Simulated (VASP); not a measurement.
Crystal: Si2P.

```
Si P
1.0
     3.01640    0.00000    0.00000
     0.00000    3.01640    0.00000
     0.00000    0.00000   10.74176
Si P
4 2
Direct
  0.00000 0.00000 0.81518
  0.00000 0.00000 0.18482
  0.00000 0.00000 0.50000
  0.50000 0.50000 0.00000
  0.50000 0.50000 0.33637
  0.50000 0.50000 0.66363
```

The cell was generated, and may not be a known phase.

```yaml
Program: VASP 6.6.1
Task: relaxation of cell and atoms
Functional: PBE
Potentials_or_basis: VASP PAW PBE potentials, release 64 (Si, P)
Cutoff: 500 eV
k_mesh: 5 × 5 × 2
Occupations: gaussian, width 0.2 eV
Spin: no spin polarisation
```

At the start: pressure -7.4 GPa; volume 16.29 Å³/atom.

Q: How do energy, volume and symmetry change on relaxing?

A: Over 10 steps the energy falls by 76.6 meV/atom and the volume is 14.53 Å³/atom (-10.8 %); space group P4/mmm (No. 123, to 0.1 Å) before and after.

The path:
| step | energy change (eV) | largest force (eV/Å) | pressure (GPa) | volume (Å³) |
| --- | --- | --- | --- | --- |
| 1 | 0.0000 | 0.4024 | -7.39 | 97.74 |
| 2 | -0.3840 | 0.4632 | 0.14 | 87.42 |
| 3 | -0.3840 | 0.4633 | 0.12 | 87.44 |
| 4 | -0.4053 | 0.3503 | 0.18 | 87.25 |
| 5 | -0.4421 | 0.1966 | 0.35 | 86.67 |
| 6 | -0.4128 | 0.3843 | 1.33 | 85.52 |
| 7 | -0.4467 | 0.2081 | 0.63 | 86.34 |
| 8 | -0.4540 | 0.1470 | -0.61 | 87.60 |
| 9 | -0.4540 | 0.1501 | -0.53 | 87.51 |
| 10 | -0.4598 | 0.0174 | -0.13 | 87.19 |

Final structure:
```
CELL_PARAMETERS angstrom
2.86590 0.00000 0.00000
0.00000 2.86590 0.00000
0.00000 0.00000 10.61588
ATOMIC_POSITIONS crystal
Si 0.00000 0.00000 0.83032
Si 0.00000 0.00000 0.16968
Si 0.00000 0.00000 0.50000
Si 0.50000 0.50000 0.00000
P 0.50000 0.50000 0.32655
P 0.50000 0.50000 0.67345
```

Caveat: the k points lie up to 0.44 Å⁻¹ apart in the final cell; the highest band isn't always empty, so the run may have too few bands.

Run time: the PBE cell relaxation behind this (6 atoms in its input) took 2.6 min of wall time on one MPI rank of Intel Xeon (Emerald Rapids). Command: `mpirun -np 1 vasp_std > vasp.out`. The host was shared, so the time is rough.

A closer look at the VASP input:

The output of the VASP run above holds a warning:

```
Your highest band is occupied at some k-points! Unless you are
performing a calculation for an insulator or semiconductor, without
unoccupied bands, you have included TOO FEW BANDS!! Please increase
the parameter NBANDS in file INCAR to ensure that the highest band
is unoccupied at all k-points. It is always recommended to include
a few unoccupied bands to accelerate the convergence of
molecular-dynamics runs (even for insulators or semiconductors),
since the presence of unoccupied bands improves wavefunction
prediction and helps to suppress 'band-crossings'.
```

With 17 bands the highest one wasn't always empty. A run without an empty band can't tell whether further states should be occupied, and if they should, its results are off.

The run was repeated with this line in the INCAR, and nothing else changed:

```
NBANDS = 24
```

The warning no longer appears.

|  | first run | second run |
| --- | --- | --- |
| energy per atom, σ → 0 (eV) | -4.8825 | -4.8997 |
| relaxed volume per atom (Å³) | 14.53 | 14.27 |
| relaxed length of the first cell vector (Å) | 2.866 | 2.853 |
| relaxed length of the third cell vector (Å) | 10.616 | 10.522 |

With the change the energy per atom falls by 0.0172 eV and the relaxed volume per atom shrinks by 0.26 Å³ (1.8 %). A relaxation stops anywhere within its force threshold, so in a soft cell part of that change may come from there. As far as this setting goes, the second run's values are the better ones. But the second run ends far from its input cell, whose plane waves it kept, so it should be relaxed again from there. The other settings and the input cell are as before, and weren't tested.

Both runs used VASP 6.6.1, the later one in a build with local bug fixes that don't change this comparison. The second took 87 s on one core of an Intel Xeon 6975P-C, on a shared host.
